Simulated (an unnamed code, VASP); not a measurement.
# Mo (110) in two plane-wave programs, part 2 of 2

Wanted: the spread between two codes on one cell, functional and k mesh.  Other levels of theory on this material are compared in a session of their own. Valence electrons are named where the data sets of a main pair hold unlike numbers.

VASP 6.6.1 and the unnamed code.

So far: Starting point; the unnamed code: single point, PBE; VASP: single point, PBE.

In doubt: too few empty bands were carried (step 2), so the values of those runs are not to be relied on.

### Step 3. VASP: single point, PBE (continued)

Level of this step: PBE; plane waves and PAW (Mo) (VASP).

Numbers of over 12 decimals in the logs are rounded to 6 here.

From OUTCAR (step 3):

```text
ion  position               nearest neighbor table
   1  0.000  0.000  0.287-   2 2.73   2 2.73   2 3.15   2 3.15
   2  0.500  0.500  0.358-   3 2.73   3 2.73   1 2.73   1 2.73   3 3.15   3 3.15   1 3.15   1 3.15

  LATTYP: Found a base centered orthorhombic cell.
 ALAT       =     3.1500000000
 B/A-ratio  =     1.4142135623
 C/A-ratio  =     9.9569264014

 Subroutine GETGRP returns: Found  8 space group operations
 (whereof  8 operations were pure point group operations)

The static configuration has the point symmetry D_2h.

 Found     31 irreducible k-points:

   k-points           NKPTS =     31   k-points in BZ     NKDIM =     31   number of bands    NBANDS=     28

   dimension x,y,z NGX =    12 NGY =   12 NGZ =  144
   dimension x,y,z NGXF=    24 NGYF=   24 NGZF=  288

   ENCUT  =  350.0 eV  25.72 Ry    5.07 a.u.   4.16  4.16 47.84*2*pi/ulx,y,z

   NELECT =      42.0000    total number of electrons

 k-points in reciprocal lattice and weights: Automatic mesh
   0.00000000  0.00000000  0.00000000       0.010
   0.10000000  0.00000000  0.00000000       0.040
   0.20000000  0.00000000  0.00000000       0.040
   0.30000000  0.00000000  0.00000000       0.040
   0.40000000 -0.00000000  0.00000000       0.040
   0.50000000  0.00000000  0.00000000       0.020
   0.10000000  0.10000000  0.00000000       0.020
   0.20000000  0.10000000  0.00000000       0.040
   0.30000000  0.10000000  0.00000000       0.040
[...]
-0.40000000  0.40000000  0.00000000       0.020
   0.50000000  0.50000000  0.00000000       0.010

 dipolmoment           0.000000      0.000000      0.000000 electrons x Angstroem

 average (electrostatic) potential at core
       1 -42.3471       2 -42.5748       3 -42.5202       4 -42.5321       5 -42.5202
       6 -42.5748       7 -42.3471

 E-fermi :   1.0998

 k-point     1 :       0.0000    0.0000    0.0000
  band No.  band energies     occupation
    ...
     18      -0.2984      2.00000
     19      -0.1225      2.00000
     20       0.0543      2.00000
     21       0.4160      2.00000
     22       0.9378      2.04424
     23       1.2786     -0.02981
     24       1.7923     -0.00000
     25       2.1843     -0.00000
     26       2.2170     -0.00000
     27       2.3550     -0.00000
    ...

 k-point     2 :       0.1000    0.0000    0.0000
  band No.  band energies     occupation
    ...
     18      -0.3586      2.00000
     19      -0.0208      2.00000
     20       0.0958      2.00000
     21       0.4655      2.00000
     22       0.7180      2.00000
     23       1.1787      0.02596
     24       1.4224     -0.00005
     25       1.7001     -0.00000
     26       1.9860     -0.00000
     27       2.0289     -0.00000
    ...

 k-point     3 :       0.2000    0.0000    0.0000
  band No.  band energies     occupation
    ...
     19      -0.3364      2.00000
     20       0.0495      2.00000
     21       0.1358      2.00000
     22       0.9681      2.06859
     23       1.0562      1.66582
     24       1.5584     -0.00000
     25       1.9815     -0.00000
     26       1.9993     -0.00000
     27       2.0554     -0.00000
     28       2.1926     -0.00000

  Total       -5.1376675     -4.3477543     -2.9657545      0.0000000      0.0000000      0.0000000
  in kB      -37.4054272    -31.6543654    -21.5925443      0.0000000      0.0000000      0.0000000
  external PRESSURE =     -30.2174456 kB  Pullay stress =       0.0000000 kB

  energy-cutoff  :      350.00
  volume of cell :      220.06
      direct lattice vectors                 reciprocal lattice vectors
     2.227386361 -1.575000000  0.000000000     0.224478343 -0.317460317  0.000000000
     2.227386361  1.575000000  0.000000000     0.224478343  0.317460317  0.000000000
     0.000000000  0.000000000 31.364318164     0.000000000  0.000000000  0.031883365

 POSITION                                       TOTAL-FORCE (eV/Angst)
 -----------------------------------------------------------------------------------
      0.00000      0.00000      9.00000         0.000000      0.000000      0.661053
      2.22739      0.00000     11.22739        -0.000000      0.000000     -0.664052
      0.00000      0.00000     13.45477        -0.000000      0.000000     -0.061367
      2.22739      0.00000     15.68216        -0.000000      0.000000      0.000000
      0.00000      0.00000     17.90955         0.000000      0.000000      0.061367
      2.22739      0.00000     20.13693         0.000000      0.000000      0.664052
      0.00000      0.00000     22.36432        -0.000000      0.000000     -0.661053
 -----------------------------------------------------------------------------------
    total drift:                                0.000000      0.000000      0.000000

  FREE ENERGIE OF THE ION-ELECTRON SYSTEM (eV)
  ---------------------------------------------------
  free  energy   TOTEN  =       -74.0451474397 eV

  energy  without entropy=      -74.0390339241  energy(sigma->0) =      -74.04310960

 vacuum level on the upper side and lower side of the slab         5.795         5.795

 total charge
# of ion       s       p       d       tot
------------------------------------------
    1        0.499   0.394   4.255   5.147
    2        0.521   0.552   4.316   5.389
    3        0.522   0.559   4.320   5.400
    4        0.523   0.568   4.303   5.394
    5        0.522   0.559   4.320   5.400
    6        0.521   0.552   4.316   5.389
    7        0.499   0.394   4.255   5.147
--------------------------------------------------
tot          3.607   3.576  30.085  37.268

[... 3 further parts left out ...]
```

### Step 4. Side by side

Known differences besides the potentials themselves: the data sets hold 98 valence electrons in the unnamed code (on its default PAW (the set named soft_2) files) and 42 in VASP; the cutoff is 420 eV in the unnamed code and 350 eV in VASP (PREC = Normal); VASP leaves aspherical gradient terms in its spheres out (LASPH is not set), the unnamed code keeps them; the unnamed code's log warns that its bands leave out some electrons. Total energies have different zeros and are not compared.

Compared:

```
                                   quantity  unnamed  VASP  difference
 work function, lower of the two faces (eV)    4.68  4.70       -0.01
work function, higher of the two faces (eV)    4.68  4.70       -0.01
```

Forces (eV/Å; atoms numbered as in POSCAR):

```
atom       unnamed x, y, z          VASP x, y, z
 Mo1   0.000, 0.000, 0.534   0.000, 0.000, 0.661
 Mo2  0.000, 0.000, -0.642  0.000, 0.000, -0.664
 Mo3  0.000, 0.000, -0.070  0.000, 0.000, -0.061
 Mo4   0.000, 0.000, 0.000   0.000, 0.000, 0.000
 Mo5   0.000, 0.000, 0.070   0.000, 0.000, 0.061
 Mo6   0.000, 0.000, 0.642   0.000, 0.000, 0.664
 Mo7  0.000, 0.000, -0.534  0.000, 0.000, -0.661
```

The forces differ by 40 meV/Å r.m.s., which is 13.7 % of the r.m.s. force of 0.290 eV/Å (both taken over all components). VASP's log warns that it found no field-free region in the vacuum, so its work functions are uncertain. Where the cell holds vacuum, a pressure given here is an average over it and none of the material.

### Step 5. What the set-up changes

Further runs change the set-up of one program: the unnamed code's method, potentials or start, or VASP's data sets, cutoff or form of LDA. The table gives the unnamed code less VASP for each quantity, since a change that brings one quantity closer may part another.

```
                                        run  r.m.s. force difference (meV/Å)  work function, lower of the two faces (eV)  work function, higher of the two faces (eV)
                                   as above                               40                                      -0.015                                       -0.014
   unnamed's larger PAW set (cutoff 640 eV)                               40                                      -0.015                                       -0.015
norm-conserving potentials (cutoff 1088 eV)                               41                                      -0.016                                       -0.015
```

Wall times of the further runs, in the table's order: the unnamed code 28 s and the unnamed code 56 s, on 4 threads of Arm Neoverse V1, shared host.

### Step 6. Outcome

```
r.m.s. force difference (single point, PBE) : 14 % of the r.m.s. force
```

In words: The r.m.s. force difference is 14 % of the r.m.s. force (single point, PBE), beyond the 3 % picked in this series as the mark of a large difference. The data sets hold unlike numbers of valence electrons (98 in the unnamed code and 42 in VASP), so part of the differences may come from the potentials. For single point, PBE, no further run moves any of the tabulated differences by more than a quarter of its size. 12 further pairs of this series are not shown here. Such differences can come from data sets, numerical settings and the points named under the comparisons, not from the functional's error against experiment.

### A check: too few bands and LASPH was left off

The log of VASP's single point of Mo at PBE has this warning:

```text
 -----------------------------------------------------------------------------
|                                                                             |
|               ----> ADVICE to this user running VASP <----                  |
|                                                                             |
|     Your highest band is occupied at some k-points! Unless you are          |
|     performing a calculation for an insulator or semiconductor, without     |
|     unoccupied bands, you have included TOO FEW BANDS!! Please increase     |
|     the parameter NBANDS in file INCAR to ensure that the highest band      |
|     is unoccupied at all k-points. It is always recommended to include      |
|     a few unoccupied bands to accelerate the convergence of                 |
|     molecular-dynamics runs (even for insulators or semiconductors),        |
|     since the presence of unoccupied bands improves wavefunction            |
|     prediction and helps to suppress 'band-crossings'.                      |
|                                                                             |
 -----------------------------------------------------------------------------
```

With 28 bands, the top one holds electrons at some k points. With no empty band above it, the run can't tell whether further states should hold some too. If they should, the Fermi level and all that follows from it are off.

The input of the same run doesn't set LASPH, which is off by default. Inside the PAW spheres, exchange and correlation then miss part of what the density's non-spherical shape contributes. That usually matters most for d and f shells, such as those of Mo, and VASP doesn't warn of it.

The log of the same run has this warning:

```text
 -----------------------------------------------------------------------------
|                                                                             |
|           W    W    AA    RRRRR   N    N  II  N    N   GGGG   !!!           |
|           W    W   A  A   R    R  NN   N  II  NN   N  G    G  !!!           |
|           W    W  A    A  R    R  N N  N  II  N N  N  G       !!!           |
|           W WW W  AAAAAA  RRRRR   N  N N  II  N  N N  G  GGG   !            |
|           WW  WW  A    A  R   R   N   NN  II  N   NN  G    G                |
|           W    W  A    A  R    R  N    N  II  N    N   GGGG   !!!           |
|                                                                             |
|     Did not find any points to average over, which means that no vacuum     |
|     field-free region was found. Please increase the size of  your cell     |
|     in the dimension of the dipole correction to obtain accurate            |
|     workfunction values.                                                    |
|                                                                             |
 -----------------------------------------------------------------------------
```

Levels are measured from the potential in the vacuum, so it has to be flat there. Widening the vacuum shows whether it was wide enough.

The rerun has more bands, turns LASPH on and has 16 Å more vacuum, with the slab unchanged. Changes to INCAR:

```diff
-NBANDS = 28
+NBANDS = 48
+LASPH = .TRUE.
```

Started by `mpirun -np 4 vasp_std`, it ends with:

```text
DAV:  30    -0.740560920988E+02   -0.48145E-05   -0.96572E-08  2352   0.959E-04    0.962E-04
DAV:  31    -0.740560933237E+02   -0.12248E-05   -0.19140E-08  2304   0.360E-04    0.532E-04
DAV:  32    -0.740560941142E+02   -0.79059E-06   -0.34715E-08  2136   0.566E-04
```

The runs side by side:

| run | bands | LASPH | cell height (Å) | work function, upper face (eV) |
| --- | --- | --- | --- | --- |
| first run | 28 | off | 31.4 | 4.695 |
| the same again | 28 | off | 31.4 | 4.695 |
| test | 40 | on | 39.4 | 4.699 |
| rerun | 48 | on | 47.4 | 4.700 |

The last step of the series changes these results by at most 0.002 eV, which is about how well the rerun is converged in these settings. The warning on the bands is gone from the rerun's log. The rerun's log still has the warning on the vacuum. The first run was on 4 MPI ranks of AMD EPYC 7R43 (Zen 3), shared host. The new runs used another build of VASP 6.6.1, on 4 MPI ranks of AMD EPYC (Zen 3) in a virtual machine, shared host.

The work function at the upper face goes from 4.695 to 4.700 eV (+0.1 %). The other numbers above are still those of the first settings.

Beside the unnamed code, whose run is unchanged (differences are the unnamed code less VASP):

| quantity | unnamed code | VASP, first | VASP, rerun | difference, first | difference, rerun |
| --- | --- | --- | --- | --- | --- |
| work function, upper face (eV), the unnamed code on PAW | 4.681 | 4.695 | 4.700 | -0.014 | -0.019 |
| work function, upper face (eV), the unnamed code on PAW accurate | 4.680 | 4.695 | 4.700 | -0.015 | -0.020 |
| work function, upper face (eV), the unnamed code on NC | 4.680 | 4.695 | 4.700 | -0.016 | -0.021 |

[Lines on the potential files, build, host, timing and source positions are cut from VASP's logs without a mark.]

[Logs are printed without paths, hosts, clocks, repeated set-up lines and the standing remarks that a program may print on its own settings, such as how far it seeks lower states.]

[Hosts, paths, dates, database ids (printed as entryN), source tags and the programs' standing remarks are cut or masked in the printed files.]

[VASP runs that did not converge can be left out without a line of their own.]
